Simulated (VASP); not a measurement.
# A VASP study of MgO (r2SCAN): structure first, properties next, part 6 of 6

Aim: relax MgO with r2SCAN, compute its properties on that cell and hold them against experiment. Left out of this account: at least 1 further run (core levels: core levels are not valid at this level). The start is a cell from a database of measured crystal structures.

VASP 6.6.1, plane waves and PAW; the level of theory is named at each step.

So far, least gap on mesh and path (eV): step 5 (bands along the symmetry lines (r2SCAN)) 5.73; step 11 (band structure (HSE06)) 6.59.

### 12. Bands along the symmetry lines (TB-mBJ)

This step: TB-mBJ; plane waves and PAW (Mg, O) (VASP 6.6.1).

The mesh alone shows little of the dispersion and can miss band extrema, so KPOINTS_OPT adds a path through the symmetry points after the self-consistent cycle. TB-mBJ is a local potential fitted to gaps: it costs far less than a hybrid but gives no energy.

Contents of INCAR:

```
SYSTEM = MgO
PREC = Accurate
ENCUT = 520
EDIFF = 1E-06
NELM = 150
ISMEAR = 0
SIGMA = 0.05
LREAL = .FALSE.
ALGO = Normal
METAGGA = MBJ
LASPH = .TRUE.
NBANDS = 16
LORBIT = 11
LWAVE = .FALSE.
LCHARG = .FALSE.
KPAR = 2
```

Contents of POSCAR:

```
MgO
1.0
    0.0000000000      2.0973980938      2.0973980938
    2.0973980938      0.0000000000      2.0973980938
    2.0973980938      2.0973980938      0.0000000000
Mg O
1 1
Direct
    0.0000000000      0.0000000000      0.0000000000
    0.5000000000      0.5000000000      0.5000000000
```

Contents of KPOINTS:

```
Automatic mesh
0
Gamma
8 8 8
0 0 0
```

Contents of KPOINTS_OPT:

```
Line mode
16
Line-mode
Reciprocal
  0.00000000   0.00000000   0.00000000 GAMMA
  0.50000000   0.00000000   0.50000000 X

  0.50000000   0.00000000   0.50000000 X
  0.50000000   0.25000000   0.75000000 W

  0.50000000   0.25000000   0.75000000 W
  0.37500000   0.37500000   0.75000000 K

  0.37500000   0.37500000   0.75000000 K
  0.00000000   0.00000000   0.00000000 GAMMA

  0.00000000   0.00000000   0.00000000 GAMMA
  0.50000000   0.50000000   0.50000000 L

  0.50000000   0.50000000   0.50000000 L
  0.62500000   0.25000000   0.62500000 U

  0.62500000   0.25000000   0.62500000 U
  0.50000000   0.25000000   0.75000000 W

  0.50000000   0.25000000   0.75000000 W
  0.50000000   0.50000000   0.50000000 L

  0.50000000   0.50000000   0.50000000 L
  0.37500000   0.37500000   0.75000000 K

  0.62500000   0.25000000   0.62500000 U
  0.50000000   0.00000000   0.50000000 X
```

PAW data sets: Mg and O (PBE family, release 64).

Started as:

```console
> mpirun -np 2 vasp_std
```

Output:

```text
[... set-up lines as in an earlier step ...]
 entering main loop
       N       E                     dE             d eps       ncg     rms          rms(c)
DAV:   1     0.507947941586E+02    0.50795E+02   -0.44177E+03  1008   0.449E+02
DAV:   2     0.216937277643E+02   -0.29101E+02   -0.28341E+02  1304   0.115E+02
DAV:   3     0.210752036427E+02   -0.61852E+00   -0.61830E+00  1072   0.135E+01
DAV:   4     0.210740133791E+02   -0.11903E-02   -0.11903E-02  1184   0.668E-01
DAV:   5     0.210740104523E+02   -0.29268E-05   -0.29268E-05  1112   0.309E-02    0.778E+00
DAV:   6     0.225117880614E+02    0.14378E+01   -0.16797E+01   976   0.250E+01    0.426E+00
DAV:   7     0.223146303558E+02   -0.19716E+00   -0.52118E+00   984   0.798E+00    0.298E+00
DAV:   8     0.258367684633E+02    0.35221E+01   -0.93306E+00   944   0.143E+01    0.551E+00
DAV:   9     0.250113534967E+02   -0.82541E+00   -0.14988E+01   984   0.148E+01    0.134E+00
DAV:  10     0.258266987398E+02    0.81535E+00   -0.66773E+00   976   0.837E+00    0.215E+00
DAV:  11     0.253795554580E+02   -0.44714E+00   -0.16755E+00   984   0.413E+00    0.188E-01
DAV:  12     0.254813070117E+02    0.10175E+00   -0.49434E-01   976   0.227E+00    0.829E-01
DAV:  13     0.254015319264E+02   -0.79775E-01   -0.88120E-02  1000   0.977E-01    0.304E-01
DAV:  14     0.253864723541E+02   -0.15060E-01   -0.21749E-02   992   0.544E-01    0.358E-01
DAV:  15     0.253336100627E+02   -0.52862E-01   -0.16654E-03  1056   0.190E-01    0.240E-01
DAV:  16     0.252832255203E+02   -0.50385E-01   -0.18431E-03  1048   0.233E-01    0.179E-01
DAV:  17     0.252365544981E+02   -0.46671E-01   -0.50198E-04  1112   0.138E-01    0.138E-01
DAV:  18     0.251956946012E+02   -0.40860E-01   -0.45407E-04  1064   0.137E-01    0.876E-02
DAV:  19     0.251743322478E+02   -0.21362E-01   -0.26166E-04  1072   0.823E-02    0.807E-02
DAV:  20     0.251415065160E+02   -0.32826E-01   -0.28825E-04  1000   0.108E-01    0.296E-02
DAV:  21     0.251305211700E+02   -0.10985E-01   -0.28011E-04  1056   0.715E-02    0.364E-02
DAV:  22     0.251120231297E+02   -0.18498E-01   -0.11832E-04  1024   0.639E-02    0.182E-03
DAV:  23     0.251087512782E+02   -0.32719E-02   -0.12197E-04  1024   0.415E-02    0.113E-02
DAV:  24     0.251070686373E+02   -0.16826E-02   -0.16327E-05  1008   0.155E-02    0.514E-03
DAV:  25     0.251100519838E+02    0.29833E-02   -0.64846E-06  1008   0.108E-02    0.120E-02
DAV:  26     0.251099460580E+02   -0.10593E-03   -0.61651E-06  1000   0.935E-03    0.919E-03
DAV:  27     0.251093103884E+02   -0.63567E-03   -0.12239E-06   960   0.511E-03    0.839E-03
DAV:  28     0.251046136366E+02   -0.46968E-02   -0.70141E-06  1000   0.160E-02    0.507E-04
DAV:  29     0.251042938413E+02   -0.31980E-03   -0.73990E-06   984   0.105E-02    0.355E-03
DAV:  30     0.251030455968E+02   -0.12482E-02   -0.21690E-06   712   0.583E-03    0.140E-04
[...]
DAV:  35     0.251023245966E+02    0.33758E-04   -0.48405E-08   464   0.809E-04    0.129E-04
DAV:  36     0.251022667191E+02   -0.57877E-04   -0.10480E-08   464   0.367E-04    0.480E-05
DAV:  37     0.251022961796E+02    0.29461E-04   -0.30621E-09   464   0.187E-04    0.604E-05
DAV:  38     0.251022554159E+02   -0.40764E-04   -0.16716E-09   464   0.156E-04    0.408E-05
DAV:  39     0.251022523928E+02   -0.30231E-05   -0.10758E-09   464   0.119E-04    0.110E-05
DAV:  40     0.251022372708E+02   -0.15122E-04   -0.16234E-10   464   0.576E-05    0.389E-05
DAV:  41     0.251022463006E+02    0.90298E-05   -0.13752E-10   464   0.438E-05    0.121E-05
DAV:  42     0.251022504613E+02    0.41607E-05   -0.90084E-11   464   0.413E-05    0.111E-05
DAV:  43     0.251022599783E+02    0.95170E-05   -0.25493E-11   464   0.331E-05    0.517E-06
DAV:  44     0.251022555044E+02   -0.44739E-05   -0.46722E-11   464   0.290E-05    0.103E-05
DAV:  45     0.251022566220E+02    0.11176E-05   -0.34516E-11   464   0.207E-05    0.252E-06
DAV:  46     0.251022574434E+02    0.82140E-06   -0.41430E-12   464   0.977E-06
   1 F= 0.25102257E+02 E0= 0.25102257E+02  d E =-.199737E-13
 Start KPOINTS_OPT (optional k-point list driver)
k-point batch [1-29\160]
       N       E                     dE             ncg
DAV:   1     0.510130066753E+03   -0.79943E+04     1008
DAV:   2    -0.378916899793E+03   -0.88905E+03     1240
DAV:   3    -0.395577950948E+03   -0.16661E+02     1192
DAV:   4    -0.395621979231E+03   -0.44028E-01     1208
DAV:   5    -0.395622144252E+03   -0.16502E-03     1128
DAV:   6    -0.395622145085E+03   -0.83346E-06     1192
[...]
k-point batch [146-160\160]
       N       E                     dE             ncg
DAV:   1     0.518023245235E+04   -0.59107E+04      520
DAV:   2     0.473393167848E+04   -0.44630E+03      656
DAV:   3     0.472664355446E+04   -0.72881E+01      640
DAV:   4     0.472662302234E+04   -0.20532E-01      600
DAV:   5     0.472662293838E+04   -0.83951E-04      640
DAV:   6     0.472662293801E+04   -0.37085E-06      568
```

Wall time 39 s (2 MPI ranks of Intel Xeon Platinum 8259CL at 2.50GHz (Skylake/Cascade Lake), shared host); peak memory 0.27 GiB; 73 s of CPU time.

OUTCAR, selected parts (step 12):

```text
   NELECT =       8.0000    total number of electrons

 E-fermi :   4.0346

 k-point     1 :       0.0000    0.0000    0.0000
  band No.  band energies     occupation
      1     -14.5011      2.00000
      2       3.7956      2.00000
      3       3.7956      2.00000
      4       3.7957      2.00000
      5      10.6872      0.00000
      6      21.7569      0.00000
      7      21.7569      0.00000
      8      21.7569      0.00000
      9      26.4564      0.00000
    ...

  Total       23.6765038     23.6765038     23.6765038      0.0000000     -0.0000000      0.0000000
  in kB     2055.6802013   2055.6802013   2055.6802013      0.0000000     -0.0000000      0.0000000
  external PRESSURE =    2055.6802013 kB  Pullay stress =       0.0000000 kB

 POSITION                                       TOTAL-FORCE (eV/Angst)
 -----------------------------------------------------------------------------------
      0.00000      0.00000      0.00000         0.000000     -0.000000     -0.000000
      2.09740      2.09740      2.09740        -0.000000      0.000000      0.000000
 -----------------------------------------------------------------------------------
    total drift:                               -0.000000     -0.000000      0.000000

  FREE ENERGIE OF THE ION-ELECTRON SYSTEM (eV)
  ---------------------------------------------------
  free  energy   TOTEN  =        25.1022574434 eV

  energy  without entropy=       25.1022574434  energy(sigma->0) =       25.10225744

[... 8 parts as in an earlier step ...]

[... 9 further parts left out ...]
```

This functional is a potential without an energy, so its energies, forces and stress mean nothing and are not read.

Numbers from this step:

```
SCF cycles                        : 46
bands                             : 16
irreducible k-points              : 29
Fermi energy                      : 4.035 eV
least gap on mesh and path        : 6.892 eV
least direct gap on mesh and path : 6.892 eV
```

Electronic bands along the path, in eV, zero at the valence-band top; v1 is the highest filled band, c1 the lowest empty one:

```csv
point,v3,v2,v1,c1,c2
Γ,0.00,0.00,0.00,6.89,17.96
0.47 of the way,-2.07,-0.59,-0.59,9.87,13.83
X,-3.55,-1.21,-1.21,11.52,12.40
0.47 of the way,-3.32,-1.60,-1.36,12.25,13.17
W,-2.55,-2.55,-1.54,14.02,14.02
0.47 of the way,-2.88,-2.33,-1.31,13.08,14.38
K,-3.02,-2.33,-1.03,12.44,14.20
0.47 of the way,-2.66,-1.14,-0.41,10.58,14.30
Γ,0.00,0.00,0.00,6.89,17.96
0.47 of the way,-2.06,-0.28,-0.28,9.02,15.12
L,-4.00,-0.60,-0.60,10.20,15.15
0.47 of the way,-3.63,-1.40,-0.75,11.40,14.82
U,-3.02,-2.33,-1.03,12.44,14.20
0.47 of the way,-2.91,-2.32,-1.25,12.94,14.34
W,-2.55,-2.55,-1.54,14.02,14.02
0.47 of the way,-3.39,-1.76,-0.93,12.13,14.60
L,-4.00,-0.60,-0.60,10.20,15.15
0.53 of the way,-3.53,-1.59,-0.79,11.68,14.73
K,-3.02,-2.33,-1.03,12.44,14.20
jump to U,-3.02,-2.33,-1.03,12.44,14.20
0.47 of the way,-3.40,-1.62,-1.15,11.92,12.97
X,-3.55,-1.21,-1.21,11.52,12.40
```

Of the projections kept (Mg, O), the largest for each band there, as a share of the weight inside these atoms' spheres; weight between the spheres isn't counted:

```csv
point,v3,v2,v1,c1,c2
Γ,O 0.98,O 0.98,O 0.98,Mg 0.50,Mg 1.00
X,O 0.88,O 0.94,O 0.94,Mg 1.00,Mg 0.90
W,O 0.90,O 0.90,O 0.92,O 0.64,O 0.64
K,O 0.89,O 0.90,O 0.95,Mg 0.69,Mg 0.70
Γ,O 0.98,O 0.98,O 0.98,Mg 0.50,Mg 1.00
L,O 0.84,O 0.97,O 0.97,Mg 0.64,O 0.69
```

The electronic bands as a text plot (rows in eV, shown from -4.0 to 12.1 only):

```
   11.8 |      +++++        +                        +     +   ++
   11.1 |     +                             +         +   +
   10.4 |    +               +          ++++           +++
    9.8 |                              +
    9.1 |   +                 ++      +
    8.4 |  +                         +
    7.7 | +                     +   +
    7.1 |+                       +++
    6.4 |
    5.7 |
    5.1 |
    4.4 |
    3.7 |
    3.0 |
    2.4 |
    1.7 |
    1.0 |
    0.4 |
   -0.3 |****               ***************            ***
   -1.0 |  * ******    ***** ** *   *      ******   **** ********
   -1.7 |   *      ****     * **     *      **   *** *     *   *
   -2.3 |    *       *******          *       *******       ***
   -3.0 |     **    **********         *     ***** **       ***
   -3.7 |       ****                    *****        *******   **
         Γ       X    W  K        Γ      L     U  W     L   K|U X
```

The gap moves by +1.16 eV against r2SCAN.

### 13. Summary of results

```json
{
  "relaxed volume": "9.227 Å³/atom",
  "relaxed conventional cell a, b, c": "4.195, 4.195, 4.195 Å",
  "space group after relaxing, within 0.02 Å": "Fm-3m (No. 225)",
  "band gap": "5.73 eV, direct",
  "gap among the points of the DOS mesh alone, an upper bound": "5.73 eV",
  "highest zone-centre mode": "408 cm⁻¹",
  "static dielectric constant from modes and Born charges, mean": "8.90",
  "LO mode by the Lyddane-Sachs-Teller relation": "717 cm⁻¹",
  "electronic dielectric constant, mean": "2.88",
  "strongest peak of ε2, mean over directions": "12.4 eV",
  "ε1 at zero frequency, no local fields, mean": "2.88",
  "band gap (HSE06)": "6.59 eV, direct",
  "band gap (TB-mBJ)": "6.89 eV, direct"
}
```

With r2SCAN, MgO relaxes to 9.227 Å³/atom in space group Fm-3m (held by the symmetry of the run) and has a direct gap of 5.73 eV (6.59 eV with HSE06). Against the listed cell the volume lies -1.2 %. Dielectric tensor and Born charges (r2SCAN): The electronic dielectric tensor with local fields is isotropic, 2.88. Dielectric tensor and Born charges (r2SCAN): Mean Born effective charge: Mg1 1.90, O2 -1.90 e. Band structure (HSE06): The path shows a direct gap of 6.59 eV (valence top at Γ, conduction bottom at Γ). Bands along the symmetry lines (TB-mBJ): The path shows a direct gap of 6.89 eV (valence top at Γ, conduction bottom at Γ). The other levels ran on the cell relaxed with r2SCAN, and without spin-orbit coupling unless named. Semilocal functionals usually underestimate gaps. Modes at Γ alone can't show that the crystal is stable at other wave vectors, and the LO-TO splitting is not included. No search among competing phases was made, and a listed structure need not be the one stable at ambient conditions. All values are for a static lattice at zero temperature.

Computed beside measured:

| quantity | measured | r2SCAN | HSE06 | TB-mBJ |
| --- | --- | --- | --- | --- |
| lattice constant a (Å) | 4.212 | 4.195 (-0.4 %) | - | - |
| band gap (least gap) (eV) | 7.83 | 5.73 (-2.10 eV) | 6.59 (-1.24 eV) | 6.89 (-0.94 eV) |
| ε∞ (mean of the tensor) | 2.95 | 2.88 (-2.2 %) | - | - |
| infrared mode, TO phonon at Gamma (T1u) (cm⁻¹) | 396.5 | 408 (+2.8 %) | - | - |

Cost of the run behind each band gap, in core time: r2SCAN 78 s, HSE06 10 min, TB-mBJ 78 s.

Measured values from arxiv:1901.10525 (2019), arxiv:0908.1581 (2009) and arxiv:0704.2267 (2007).

**Verdict.** The lattice constant a is off by -0.4 %: good agreement. For the band gap, of the levels listed nearest comes TB-mBJ (-0.94 eV, fair agreement) and farthest r2SCAN (-2.10 eV, a clear miss). Zero-point and thermal motion shift the measured gap. The ε∞ is off by -2.2 %: good agreement. The infrared mode is off by +2.8 %: good agreement. The grades are ours: good and fair within 0.7 and 1.5 % for the lattice constant a, 7 and 18 % for the ε∞ and 3 and 7 % for the infrared mode. For lattice constants and infrared mode the calculation has a static lattice, without zero-point motion or thermal expansion (measured at up to 295 K).

[Lines on the potential files, build, host, timing and source positions are cut from VASP's logs without a mark.]

[Logs are printed without paths, hosts, clocks, repeated set-up lines and the standing remarks that a program may print on its own settings, such as how far it seeks lower states.]

[Hosts, paths, dates, database ids (printed as entryN), source tags and the programs' standing remarks are cut or masked in the printed files.]

[A measured line is paired with the nearest computed mode of its activity, which favours agreement.]

[In band tables of VASP the shares of atoms and orbitals are scaled to a sum of 1 inside the atoms' spheres.]
